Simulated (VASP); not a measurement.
# GaSb4 (P4/mmm) in VASP: a series of runs, part 2 of 2

VASP 6.6.1. Earlier steps stand in the parts before.

## (3) Relaxation of cell and atoms, PBE

File INCAR:

```
ALGO = Fast
EDIFF = 1E-6
EDIFFG = -0.04
ENCUT = 600
GGA = PE
IBRION = 2
ISIF = 3
ISMEAR = 0
LASPH = T
LCHARG = F
LREAL = F
LWAVE = F
NELM = 60
NSW = 90
PREC = Accurate
SIGMA = 0.1
```

File KPOINTS:

```
k-points
0
Gamma
  4 4 2
```

File POSCAR:

```
GaSb4
1.0
    4.5053529400      0.0000000000      0.0000000000
    0.0000000000      4.5053529400      0.0000000000
    0.0000000000      0.0000000000      7.8311105700
Ga Sb
1 4
Direct
    0.5000000000      0.5000000000      0.0000000000
    0.0000000000      0.5000000000      0.7268193900
    0.5000000000      0.0000000000      0.7268193900
    0.0000000000      0.5000000000      0.2731806100
    0.5000000000      0.0000000000      0.2731806100
```

Potentials or basis: VASP PAW PBE potentials, release 64 (Ga_d, Sb).

On the command line:

```bash
cat potpaw_PBE.64/Ga_d/POTCAR potpaw_PBE.64/Sb/POTCAR > POTCAR
mpirun -np 1 vasp_std > vasp.out
```

OUTCAR:

```text
EDIFF = 1E-6
   EDIFFG = -0.04
   ENCUT = 600
   GGA = PE
   IBRION = 2
   ISIF = 3
   ISMEAR = 0
   LASPH = T
   LREAL = F
   NELM = 60
   NSW = 90
   PREC = Accurate

 ion  position               nearest neighbor table
   1  0.500  0.500  0.000-   2 3.11   3 3.11   4 3.11   5 3.11   3 3.11   5 3.11   2 3.11   4 3.11

   2  0.000  0.500  0.727-   1 3.11   1 3.11   3 3.19   3 3.19   3 3.19   3 3.19   4 3.55
   3  0.500  0.000  0.727-   1 3.11   1 3.11   2 3.19   2 3.19   2 3.19   2 3.19   5 3.55
   4  0.000  0.500  0.273-   1 3.11   1 3.11   5 3.19   5 3.19   5 3.19   5 3.19   2 3.55
   5  0.500  0.000  0.273-   1 3.11   1 3.11   4 3.19   4 3.19   4 3.19   4 3.19   3 3.55

  LATTYP: Found a simple tetragonal cell.
 ALAT       =     4.5053529400
 C/A-ratio  =     1.7381791558

  Lattice vectors:

 A1 = (   4.5053529400,   0.0000000000,   0.0000000000)
 A2 = (   0.0000000000,   4.5053529400,   0.0000000000)
 A3 = (   0.0000000000,   0.0000000000,   7.8311105700)

[... 285 lines left out ...]
[... ionic steps 4 to 11 ...]

--------------------------------------- Ionic step       12  -------------------------------------------

 number of electron      32.9999998 magnetization

------------------------ aborting loop because EDIFF is reached ----------------------------------------
[... 73 lines left out ...]
--------------------------------------- Ionic step       14  -------------------------------------------

 number of electron      32.9999999 magnetization

 Free energy of the ion-electron system (eV)
  ---------------------------------------------------
  ext. energy  EPLUGINS =         0.00000000
  ---------------------------------------------------
  free energy    TOTEN  =       -18.99147181 eV

  energy without entropy =      -18.98041083  energy(sigma->0) =      -18.98594132

 E-fermi :   6.2831     XC(G=0):  -9.4793

 val. band max:        6.2740267391   @ k =   0.5000   0.0000   0.5000
 cond. band min:       6.3373377255   @ k =   0.0000   0.0000   0.5000
 fundamental gap:      0.0633109864
 Fermi energy:         6.2830539556

 k-point     1 :       0.0000    0.0000    0.0000
  band No.  band energies     occupation
      1      -8.4971      2.00000
      2      -8.4971      2.00000
      3      -8.4960      2.00000
      4      -8.4875      2.00000
      5      -8.4728      2.00000
      6      -5.8565      2.00000
[... 297 lines left out ...]
  FREE ENERGIE OF THE ION-ELECTRON SYSTEM (eV)
  ---------------------------------------------------
  free  energy   TOTEN  =       -18.9914718052 eV

  energy  without entropy=      -18.9804108261  energy(sigma->0) =      -18.98594132

 reached required accuracy - stopping structural energy minimisation
```

OSZICAR:

```text
N       E                     dE             d eps       ncg     rms          rms(c)
DAV:   1     0.223568555611E+03    0.22357E+03   -0.13704E+04   480   0.173E+03
DAV:   2     0.401940552562E+01   -0.21955E+03   -0.21503E+03   564   0.361E+02
DAV:   3    -0.174673954867E+02   -0.21487E+02   -0.20403E+02   576   0.999E+01
[... 166 lines left out ...]
RMM:   2    -0.189916223036E+02    0.36482E-03   -0.19152E-03   549   0.421E-01    0.697E-02
RMM:   3    -0.189914777891E+02    0.14451E-03   -0.43254E-04   511   0.169E-01    0.150E-02
RMM:   4    -0.189914731952E+02    0.45939E-05   -0.74234E-05   541   0.631E-02    0.650E-03
RMM:   5    -0.189914721268E+02    0.10684E-05   -0.13770E-05   504   0.293E-02    0.346E-03
RMM:   6    -0.189914718052E+02    0.32154E-06   -0.29868E-06   303   0.166E-02
  14 F= -.18991472E+02 E0= -.18985941E+02  d E =-.810678E-03
```

Wall time 9.1 min (1 thread of Oxide Virtual Turin-like, shared host); peak memory 0.28 GiB.

Results:

| Quantity | Value |
| --- | --- |
| Free energy | -18.9915 eV |
| Relaxed volume | 29.46 Å³/atom |
| Relaxed cell | a = 4.481 Å, b = 4.481 Å, c = 7.337 Å, α = 90.00°, β = 90.00°, γ = 90.00° |
| Space group after relaxing (to 0.1 Å) | P4/mmm (No. 123) |
| Energy gained by relaxing | 104.6 meV/atom |
| Ionic steps | 14 |
| Pressure after relaxing | 0.1 GPa |
| Largest force after relaxing | 0.036 eV/Å |

Forces on the atoms (eV/Å):
```
Ga   0.000  0.000  0.000
Sb   0.000  0.000 -0.036
Sb   0.000  0.000 -0.036
Sb   0.000  0.000  0.036
Sb   0.000  0.000  0.036
```

Step by step:
| step | energy change (eV) | largest force (eV/Å) | pressure (GPa) | volume (Å³) |
| --- | --- | --- | --- | --- |
| 1 | 0.0000 | 0.2238 | -3.34 | 158.96 |
| 2 | -0.1822 | 0.3207 | 0.64 | 144.17 |
| 3 | -0.1822 | 0.3159 | 0.49 | 144.55 |
| 4 | -0.2789 | 0.5537 | 0.53 | 143.69 |
| 5 | -0.3865 | 0.5237 | 1.05 | 142.22 |
| 6 | -0.4004 | 0.4785 | 1.42 | 141.59 |
| 7 | -0.4446 | 0.2725 | 0.55 | 144.53 |
| 8 | -0.4497 | 0.1784 | 0.27 | 145.88 |
| 9 | -0.4824 | 0.1704 | -0.20 | 147.34 |
| 10 | -0.5027 | 0.1551 | -0.86 | 149.71 |
| 11 | -0.5044 | 0.1482 | -1.01 | 150.26 |
| 12 | -0.5224 | 0.0487 | 0.18 | 147.01 |
| 13 | -0.5224 | 0.0506 | 0.13 | 147.08 |
| 14 | -0.5232 | 0.0364 | 0.12 | 147.32 |

Final structure:
```
Ga Sb
1.0
     4.48110    0.00000    0.00000
     0.00000    4.48110    0.00000
     0.00000    0.00000    7.33657
Ga Sb
1 4
Direct
  0.50000 0.50000 0.00000
  0.00000 0.50000 0.70529
  0.50000 0.00000 0.70529
  0.00000 0.50000 0.29471
  0.50000 0.00000 0.29471
```

Caveat: the k points lie up to 0.43 Å⁻¹ apart in the final cell; the highest band isn't always empty, so the run may have too few bands; spin-orbit coupling is left out, which moves the levels of the heavy elements.

## (4) Single point, PBE

This run uses another cell than the first one, of 29.96 Å³/atom.

File INCAR:

```
SYSTEM = GaSb4
ALGO = Fast
EDIFF = 1E-6
ENCUT = 520
GGA = PE
ISIF = 2
ISMEAR = 0
LASPH = .TRUE.
LCHARG = .FALSE.
LREAL = .FALSE.
LWAVE = .FALSE.
NBANDS = 24
NELM = 80
PREC = Accurate
SIGMA = 0.1
```

File KPOINTS:

```
k-points
0
G
  8 8 6
  0 0 0
```

File POSCAR:

```
GaSb4
1.0
    4.5353712370      0.0000000000      0.0000000000
    0.0000000000      4.5353712370      0.0000000000
    0.0000000000      0.0000000000      7.2814646865
Ga Sb
1 4
Direct
    0.5000000000      0.5000000000      0.0000000000
    0.0000000000      0.5000000000      0.7024098185
    0.5000000000      0.0000000000      0.7024098185
    0.0000000000      0.5000000000      0.2975901815
    0.5000000000      0.0000000000      0.2975901815
```

On the command line:

```bash
cat potpaw_PBE.64/Ga_d/POTCAR potpaw_PBE.64/Sb/POTCAR > POTCAR
mpirun -np 1 vasp_std > vasp.out
```

It took 4.4 min on 1 thread of Oxide Virtual Turin-like, shared host; peak memory 0.34 GiB.

Results (log left out):

```
Free energy            : -18.8728 eV
Pressure               : 0.0 GPa
Largest force          : 0.012 eV/Å
Band gap on the k mesh : zero (an odd number of electrons rules out a gap without spin polarisation)
```

Forces on the atoms (eV/Å):
```
Ga   0.000  0.000  0.000
Sb   0.000  0.000  0.012
Sb   0.000  0.000  0.012
Sb   0.000  0.000 -0.012
Sb   0.000  0.000 -0.012
```

Levels at points of the mesh, in eV from the Fermi level:
| k point | band 12 | band 13 | band 14 | band 15 | band 16 | band 17 | band 18 | band 19 | band 20 | band 21 |
| --- | --- | --- | --- | --- | --- | --- | --- | --- | --- | --- |
| (0.00, 0.00, 0.00) | -3.53 | -1.97 | -1.97 | -1.09 | -0.89 | 0.02 | 1.72 | 1.72 | 2.61 | 3.07 |
| (0.50, 0.00, 0.00) | -1.87 | -1.51 | -1.24 | -0.91 | -0.37 | -0.11 | 0.19 | 0.34 | 0.76 | 1.84 |
| (0.50, 0.50, 0.00) | -4.52 | -3.52 | -3.49 | -3.49 | -2.78 | 2.31 | 2.85 | 2.85 | 4.34 | 4.34 |
| (0.00, 0.00, 0.50) | -3.19 | -3.19 | -2.59 | -2.59 | -0.08 | 1.32 | 1.83 | 2.69 | 2.69 | 2.81 |
| (0.50, 0.00, 0.50) | -2.22 | -1.31 | -1.11 | -1.11 | -1.01 | -0.98 | -0.74 | -0.06 | 0.05 | 0.50 |
| (0.50, 0.50, 0.50) | -4.86 | -3.79 | -1.86 | -1.86 | -1.14 | -0.50 | -0.50 | 1.70 | 4.13 | 4.28 |

Caveat: spin-orbit coupling is left out, which moves the levels of the heavy elements; an odd number of electrons without spin polarisation forces a metal; a magnetic or distorted state may lie lower.

## (5) Overview

```tsv
task	cell	k mesh	cutoff (eV)	gap on the mesh (eV)	pressure (GPa)	largest force (eV/Å)
single point	a = 4.505, b = 4.505, c = 7.831 Å, 5 atoms, atomic positions A	4 × 4 × 2	520	none	-3.3	0.22
relaxation of cell and atoms	relaxed from a = 4.505, b = 4.505, c = 7.831 Å, 5 atoms, atomic positions A	4 × 4 × 2	600	-	0.1	0.04
single point	a = 4.535, b = 4.535, c = 7.281 Å, 5 atoms, atomic positions B	8 × 8 × 6	520	none	0.0	0.01
```

Alike in all rows: level PBE; potentials or basis VASP PAW PBE potentials, release 64 (Ga_d, Sb); no spin polarisation; smearing gaussian 0.1 eV.

Caveats: some runs use coarse meshes; spin-orbit coupling is left out, which moves the levels of the heavy elements; an odd number of electrons without spin polarisation forces a metal (at least some runs); a magnetic or distorted state may lie lower (at least some runs); the highest band isn't always empty, so the run may have too few bands (at least some runs).

Total energies depend on the potentials used, so only differences within one code and one set of settings carry meaning.

The gap in the log of VASP goes by the Fermi energy; the results here count the filled bands.

A closer look at the VASP input:

The output of one of the VASP runs behind these results (GaSb4, PBE, 4×4×2 mesh) holds a warning:

```
Your highest band is occupied at some k-points! Unless you are
performing a calculation for an insulator or semiconductor, without
unoccupied bands, you have included TOO FEW BANDS!! Please increase
the parameter NBANDS in file INCAR to ensure that the highest band
is unoccupied at all k-points. It is always recommended to include
a few unoccupied bands to accelerate the convergence of
molecular-dynamics runs (even for insulators or semiconductors),
since the presence of unoccupied bands improves wavefunction
prediction and helps to suppress 'band-crossings'.
```

With 20 bands the highest one wasn't always empty. A run without an empty band can't tell whether further states should be occupied, and if they should, its results are off.

So the calculation was run again with this line in the INCAR, all else as before:

```
NBANDS = 28
```

The warning no longer appears.

|  | first run | second run |
| --- | --- | --- |
| energy per atom, σ → 0 (eV) | -3.7972 | -3.7973 |
| relaxed volume per atom (Å³) | 29.46 | 29.51 |
| relaxed length of the first cell vector (Å) | 4.481 | 4.482 |
| relaxed length of the third cell vector (Å) | 7.337 | 7.346 |

Here the values hardly move, which could only be known by checking.

Both runs used VASP 6.6.1, the later one in a build with local bug fixes. The second took 5.1 min on one core of an Intel Xeon 6975P-C, on a shared host.
